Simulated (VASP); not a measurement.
**Y(0001), as cut: electronic structure**

Aim: model Y(0001) by a slab and find how far its highest filled level lies below the vacuum.

Method: PBE; plane waves and PAW (Y_sv), in VASP 6.6.1.

This is a report of a sequence of runs, with most program output left out.

### Step 1. The structure

The cell holds 5 atoms: 5 Y. Cell: a = 3.650 Å, b = 3.650 Å, c = 29.468 Å, α = 90.0°, β = 90.0°, γ = 60.0°. Vacuum lies along c.

Structure file:

```xyz
5
Lattice="3.6500 0.0000 0.0000 1.8250 3.1610 0.0000 0.0000 0.0000 29.4683" Properties=species:S:1:pos:R:3
Y     0.0000    0.0000    9.0000
Y     3.6500    2.1073   11.8671
Y     0.0000    0.0000   14.7341
Y     3.6500    2.1073   17.6012
Y     0.0000    0.0000   20.4683
```

### Step 2. Potential and states of the slab

A static run writes the electrostatic potential without exchange and correlation (LVHAR), which is flat in the vacuum and gives the level to count from. The dipole correction cancels the field that unlike faces would set up across the vacuum.

Input file INCAR:

```
SYSTEM = Y
PREC = Normal
ENCUT = 300
EDIFF = 1E-06
NELM = 120
ISMEAR = -1
SIGMA = 0.1
LREAL = .FALSE.
ALGO = Fast
GGA = PE
NBANDS = 43
LORBIT = 11
LWAVE = .FALSE.
LCHARG = .TRUE.
IDIPOL = 3
LDIPOL = .TRUE.
DIPOL = 0.5 0.5 0.5
LVHAR = .TRUE.
LVACPOTAV = .TRUE.
LELF = .TRUE.
NEDOS = 1500
```

Input file POSCAR:

```
Y
1.0
    3.6500000000      0.0000000000      0.0000000000
    1.8250000000      3.1609927238      0.0000000000
    0.0000000000      0.0000000000     29.4683000000
Y
5
Direct
    0.0000000000      0.0000000000      0.3054129353
    0.6666666667      0.6666666667      0.4027064676
    0.0000000000      0.0000000000      0.5000000000
    0.6666666667      0.6666666667      0.5972935324
    0.0000000000      0.0000000000      0.6945870647
```

Input file KPOINTS:

```
Automatic mesh
0
Gamma
18 18 1
0 0 0
```

Input file KPOINTS_OPT:

```
Line mode
14
Line-mode
Reciprocal
  0.00000000   0.00000000   0.00000000 GAMMA
  0.00000000  -0.50000000   0.00000000 M

  0.00000000  -0.50000000   0.00000000 M
  0.33333333  -0.33333333   0.00000000 K

  0.33333333  -0.33333333   0.00000000 K
  0.00000000   0.00000000   0.00000000 GAMMA
```

The projector-augmented-wave data sets are Y_sv (PBE family, release 64).

Command:

```console
$ mpirun -np 2 vasp_std
```

Elapsed: 5.3 min, on 2 MPI ranks of AMD EPYC 7R43, shared host; peak memory 0.5 GiB.

This run has no spin polarisation. Its electron count is odd, so without a moment it is a metal by construction.

Numbers from this step:

- electronic cycles: 33
- electrons: 55
- free energy (TOTEN): -30.88 eV
- energy at zero smearing: -30.69 eV
- Fermi energy: -0.1532 eV
- metallic: yes
- DOS at the Fermi level: 11.47 states/eV/cell
- dipole moment: 0, 0, 0 e·Å
- vacuum levels: 3.214, 3.214 eV
- work functions of the upper and lower face: 3.367, 3.367 eV

Electronic bands along the path, in eV, zero at the Fermi level; # counts the bands kept:

| point | #5 | #6 | #7 | #8 | #9 | #10 | #11 | #12 |
| --- | --- | --- | --- | --- | --- | --- | --- | --- |
| Γ | -2.01 | 0.18 | 0.18 | 0.75 | 0.82 | 1.32 | 1.56 | 1.56 |
| 0.54 of the way | -0.97 | -0.18 | -0.15 | 0.05 | 0.32 | 0.40 | 0.49 | 1.06 |
| M | -1.19 | -0.63 | -0.35 | -0.10 | -0.10 | 0.55 | 0.59 | 1.29 |
| 0.46 of the way | -0.87 | -0.50 | -0.31 | -0.04 | -0.01 | 0.51 | 0.53 | 0.76 |
| K | -0.52 | -0.41 | -0.41 | -0.11 | -0.01 | 0.29 | 0.47 | 0.51 |
| 0.46 of the way | -0.59 | -0.25 | -0.21 | 0.02 | 0.04 | 0.20 | 0.25 | 0.91 |
| Γ | -2.01 | 0.18 | 0.18 | 0.75 | 0.82 | 1.32 | 1.56 | 1.56 |

The density of states has structure finer than the step of the table below, so its rows give means over 1 eV, whole bins alone (the curve runs from -12.0 to 7.73 eV). Peaks (eV: height): total 0.0: 11.5, 1.2: 10.3, 2.1: 9.33; Y s -1.7: 0.642; Y p 0.0: 1.64, 1.2: 1.20; Y d 0.0: 4.87, 2.1: 6.22, 4.4: 2.82.

Means over bins of 0.071 eV. Table of density of states by energy, zero at the Fermi level; means over each step; values in states/eV/cell:

| energy (eV) | total | Y s | Y p | Y d |
| --- | --- | --- | --- | --- |
| -6 | 0 | 0 | 0 | 0 |
| -5 | 0.0241 | 0.00695 | 4.0e-4 | 0 |
| -4 | 0.554 | 0.152 | 0.0286 | 0.00361 |
| -3 | 1.32 | 0.314 | 0.138 | 0.0513 |
| -2 | 3.15 | 0.528 | 0.349 | 0.550 |
| -1 | 5.28 | 0.377 | 0.517 | 1.88 |
| 0 | 9.82 | 0.0981 | 1.39 | 4.14 |
| 1 | 8.54 | 0.0516 | 1.07 | 4.46 |
| 2 | 8.66 | 0.0507 | 0.486 | 5.58 |
| 3 | 6.13 | 0.0471 | 0.410 | 3.89 |
| 4 | 3.11 | 0.0256 | 0.158 | 2.31 |
| 5 | 1.41 | 0.0128 | 0.0671 | 1.10 |
| 6 | 0.00628 | 2.3e-6 | 6.6e-4 | 0.00473 |
| 7 | 0 | 0 | 0 | 0 |

The planar average of the electrostatic potential oscillates, so the rows of the table below give means over windows of 2.92 Å about each position, cut where the curve ends. Its maxima inside the range that stand out by 2 % of the span (Å: eV): 10.4: 0.925, 13.3: 0.755, 16.1: 0.755, 19.1: 0.925. Its minima: 9.0: -6.80, 11.9: -6.36, 14.7: -6.49, 17.5: -6.36, 20.5: -6.80.

Zero at the Fermi level. The planar average of the electrostatic potential by height; means over each step:

| height (Å) | planar average of the electrostatic potential (eV) |
| --- | --- |
| 1.46 | 3.37 |
| 4.38 | 3.35 |
| 7.30 | 0.383 |
| 10.22 | -3.02 |
| 13.14 | -3.02 |
| 16.06 | -3.04 |
| 18.98 | -2.98 |
| 21.90 | -0.533 |
| 24.82 | 3.34 |
| 27.74 | 3.37 |

Density of states in the PAW spheres, an atom over height of the layer and energy from the Fermi level.

Values in states/eV, 22 rows by 5 columns, each cell a mean:
```
1.63 0.68 0.83 0.68 1.63
1.32 1.21 1.24 1.21 1.32
0.91 0.94 0.86 0.94 0.91
0.54 0.59 0.62 0.59 0.54
0.52 0.54 0.56 0.54 0.52
0.40 0.45 0.47 0.45 0.40
0.26 0.30 0.32 0.30 0.26
0.17 0.18 0.18 0.18 0.17
0.12 0.12 0.13 0.12 0.12
0.09 0.09 0.10 0.09 0.09
0.06 0.07 0.06 0.07 0.06
0.04 0.05 0.05 0.05 0.04
0.01 0.02 0.03 0.02 0.01
0.00 0.00 0.01 0.00 0.00
0.00 0.00 0.00 0.00 0.00
0.00 0.00 0.00 0.00 0.00
0.00 0.00 0.00 0.00 0.00
0.00 0.00 0.00 0.00 0.00
0.00 0.00 0.00 0.00 0.00
0.00 0.00 0.00 0.00 0.00
0.00 0.00 0.00 0.00 0.00
0.00 0.00 0.00 0.00 0.00
```
Columns: height of the layer (Å) from 9 to 20.5; rows upwards: energy from the Fermi level (eV) from -7.9 to 0.5.

Force by atom:

| atom | x (eV/Å) | y (eV/Å) | z (eV/Å) | size |
| --- | --- | --- | --- | --- |
| Y1 | 0.000 | 0.000 | 0.183 | 0.183 |
| Y2 | 0.000 | 0.000 | -0.179 | 0.179 |
| Y3 | 0.000 | 0.000 | 0.000 | 0.000 |
| Y4 | 0.000 | 0.000 | 0.179 | 0.179 |
| Y5 | 0.000 | 0.000 | -0.183 | 0.183 |

Valence density in the ca plane at fractional y = 0.000, with atoms of Y within 0.2 Å of it. It is the smooth field of the valence electrons, not physical close to the nuclei.

Ten steps, logarithmic in the rise over the least value, from '0' (0.0 e/Å³) to '9' (4.9 e/Å³), each cell a mean:
```
86422222222358998632222222236899852100000000
75322222222246787432222222224688642100000000
43222233222224554322223322223455421000000000
22222333322222222222233332222232211000000000
22222344322222222222234432222222211000000000
22222344322222222222234432222222211000000000
32222233322223343222223332222344321000000000
64222222222235675422222222223566531100000000
86322222222257898532222222235799752100000000
97422222222368999632222222236899862100000000
```
Columns run along c (16.0 Å, from fractional 0.32 to 0.86 of the cell), rows up along a (3.6 Å). Atoms in or near the plane, at fractional coordinates: Y at (0.50, 0.00), Y at (0.69, 0.00).

Electrostatic potential energy in the ca plane at fractional y = 0.000, with atoms of Y within 0.2 Å of it. With pseudopotentials it is smooth inside the atoms' cores, unlike the true potential.

Ten even steps from '0' (-21 eV) to '9' (3 eV), each cell a mean:
```
02589999998731000368999999863000036899999999
14689988898752112478988889874211247899999999
46888877788875445788877778887543568999999999
78998655678988777898865568898777789999999999
89998644578999888998754457899988899999999999
89998654578998888998764467899888889999999999
67898766788886556788876678888655678999999999
35789888888863223578888888885322357899999999
03689999998741001368999999873100136899999999
02589999998630000268999999862000025899999999
```
Columns run along c (16.0 Å, from fractional 0.32 to 0.86 of the cell; values clipped at the 3rd and 97th percentile), rows up along a (3.6 Å). Atoms in or near the plane, at fractional coordinates: Y at (0.50, 0.00), Y at (0.69, 0.00).

ELF in the ca plane at fractional y = 0.000, with atoms of Y within 0.2 Å of it. It is the smooth field of the valence electrons, not physical close to the nuclei.

Ten even steps from '0' (0.00) to '9' (0.79), each cell a mean:
```
96227887775148998623677887414899862000000030
74135543454226887413543445422688741011000000
32233211123212343123211112331244311221100000
23442122112432111343112211344211123442100000
45641133212554323553113321356433355543100000
24541123212543212453112311354322234543100000
22332111113321222133211112332222212232100000
53134322234214675213432234422567621111000000
86236776664137998523676677414899851000000000
97227999985258999723789998425999972000000000
```
Columns run along c (16.0 Å, from fractional 0.32 to 0.86 of the cell), rows up along a (3.6 Å). Atoms in or near the plane, at fractional coordinates: Y at (0.50, 0.00), Y at (0.69, 0.00).

The map of layer states is cut here 0.5 eV above the Fermi level, so it leaves out the states above that.

The vacuum level lies 3.37 eV above the Fermi level at the upper face; both faces agree, as the slab has next to no dipole.

The program found no field-free point at its default tolerance, but its printed level agrees with the flat part of the planar average.

On this mesh the fine structure of the density of states is sampling noise, and high empty states may be cut by the number of bands.

### Step 3. The slab in a field, field -0.05

A field across the slab, with the atoms held, gives the electronic response: the dipole changes linearly with the field, and the energy has a linear term from the slab's own dipole and a quadratic one from its polarisability.

Input file INCAR:

```
SYSTEM = Y
PREC = Normal
ENCUT = 300
EDIFF = 1E-06
NELM = 120
ISMEAR = -1
SIGMA = 0.1
LREAL = .FALSE.
ALGO = Fast
GGA = PE
NBANDS = 34
LORBIT = 11
LWAVE = .FALSE.
LCHARG = .FALSE.
KPAR = 2
IDIPOL = 3
LDIPOL = .TRUE.
DIPOL = 0.5 0.5 0.5
EFIELD = -0.05
LVHAR = .TRUE.
```

POSCAR is that of step 2.

KPOINTS is that of step 2.

Command:

```console
$ mpirun -np 2 vasp_std
```

Elapsed: 8.4 min, on 2 MPI ranks; peak memory 0.47 GiB.

The electronic loop did not meet EDIFF within NELM cycles, so this run is left out of the comparison.

### Step 4. The slab in a field, field 0.05

INCAR, as its differences from that of step 3:

```diff
@@ -18,3 +18,3 @@
 DIPOL = 0.5 0.5 0.5
-EFIELD = -0.05
+EFIELD = 0.05
 LVHAR = .TRUE.
```

POSCAR is that of step 3.

KPOINTS is that of step 3.

Command:

```console
$ mpirun -np 2 vasp_std
```

The job ended after 12 min (2 MPI ranks; peak memory 0.47 GiB).

The electronic loop did not meet EDIFF within NELM cycles, so this run is left out of the comparison.

### Step 5. The slab in a field, field 0.1

INCAR, as its differences from that of step 4:

```diff
@@ -18,3 +18,3 @@
 DIPOL = 0.5 0.5 0.5
-EFIELD = 0.05
+EFIELD = 0.1
 LVHAR = .TRUE.
```

POSCAR is that of step 4.

KPOINTS is that of step 4.

Command:

```console
$ mpirun -np 2 vasp_std
```

Wall time 10 min (2 MPI ranks); peak memory 0.49 GiB.

The run was stopped at its time limit, and its numbers are not used.

### Step 6. Putting the energies together

This step: slab, PBE; plane waves and PAW (VASP 6.6.1).

Derived from the runs above.

### Step 7. Summary of results

| Quantity | Value |
| --- | --- |
| work function of the clean slab | 3.37 eV |

**Reading.** The work function is 3.37 eV at both faces. No atom was relaxed. The cell in the plane was kept as given and was not relaxed here.

### Getting the failed run to converge

The run in a field in step 3 didn't reach self-consistency in the 120 steps that NELM allowed. Late in its longest cycle it stood at:

```text
RMM: 118    -0.308780692463E+02   -0.13884E-05   -0.14019E-05   519   0.137E-03    0.701E-03
RMM: 119    -0.308780705420E+02   -0.12957E-05   -0.13087E-05   522   0.137E-03    0.724E-03
RMM: 120    -0.308780718865E+02   -0.13445E-05   -0.13568E-05   522   0.136E-03
```

VASP says so:

```text
 -----------------------------------------------------------------------------
|                                                                             |
|           W    W    AA    RRRRR   N    N  II  N    N   GGGG   !!!           |
|           W    W   A  A   R    R  NN   N  II  NN   N  G    G  !!!           |
|           W    W  A    A  R    R  N N  N  II  N N  N  G       !!!           |
|           W WW W  AAAAAA  RRRRR   N  N N  II  N  N N  G  GGG   !            |
|           WW  WW  A    A  R   R   N   NN  II  N   NN  G    G                |
|           W    W  A    A  R    R  N    N  II  N    N   GGGG   !!!           |
|                                                                             |
|     The electronic self-consistency was not achieved in the given           |
|     number of steps (NELM). The forces and other quantities evaluated       |
|     might not be reliable so examine the results carefully. If you find     |
|     spurious results, we suggest increasing NELM, if you were close to      |
|     convergence or switching to a different ALGO or adjusting the           |
|     density mixing parameters otherwise.                                    |
|                                                                             |
 -----------------------------------------------------------------------------
```

The first run and the new tries:

| run | outcome | wall time |
| --- | --- | --- |
| first run | not converged after 120 cycles | 8.4 min |
| the same settings | not converged after 120 cycles | 3.4 min |
| Davidson's method in place of the faster RMM-DIIS and more electronic steps | converged after 66 cycles | 2.3 min |

The first run was on 2 MPI ranks of AMD EPYC 7R43 (Zen 3), shared host. The new runs used another build of VASP 6.6.1, on 4 MPI ranks of AMD EPYC (Zen 3) in a virtual machine, shared host. The input that worked differs from the first in these lines:

```diff
-NELM = 120
+NELM = 400
-ALGO = Fast
+ALGO = Normal
-KPAR = 2
+KPAR = 4
```

KPAR shares the k points among the ranks. Started by `mpirun -np 4 vasp_std`, it ends with:

```text
DAV:  64    -0.308782747286E+02   -0.17088E-05   -0.18975E-07  1462   0.184E-03    0.247E-03
DAV:  65    -0.308782769202E+02   -0.21916E-05   -0.18459E-07  1514   0.200E-03    0.181E-03
DAV:  66    -0.308782769411E+02   -0.20943E-07   -0.12039E-07  1414   0.150E-03
   1 F= -.30878277E+02 E0= -.30694838E+02  d E =-.366878E+00
```

Among its results: energy -30.6948 eV; no gap.

[Lines on the potential files, build, host, timing and source positions are cut from VASP's logs without a mark.]

[Logs are printed without paths, hosts, clocks, repeated set-up lines and the standing remarks that a program may print on its own settings, such as how far it seeks lower states.]

[Hosts, paths, dates, database ids (printed as entryN), source tags and the programs' standing remarks are cut or masked in the printed files.]

[Runs that stopped without an error message from VASP are left out.]

[In band tables of VASP the shares of atoms and orbitals are scaled to a sum of 1 inside the atoms' spheres.]
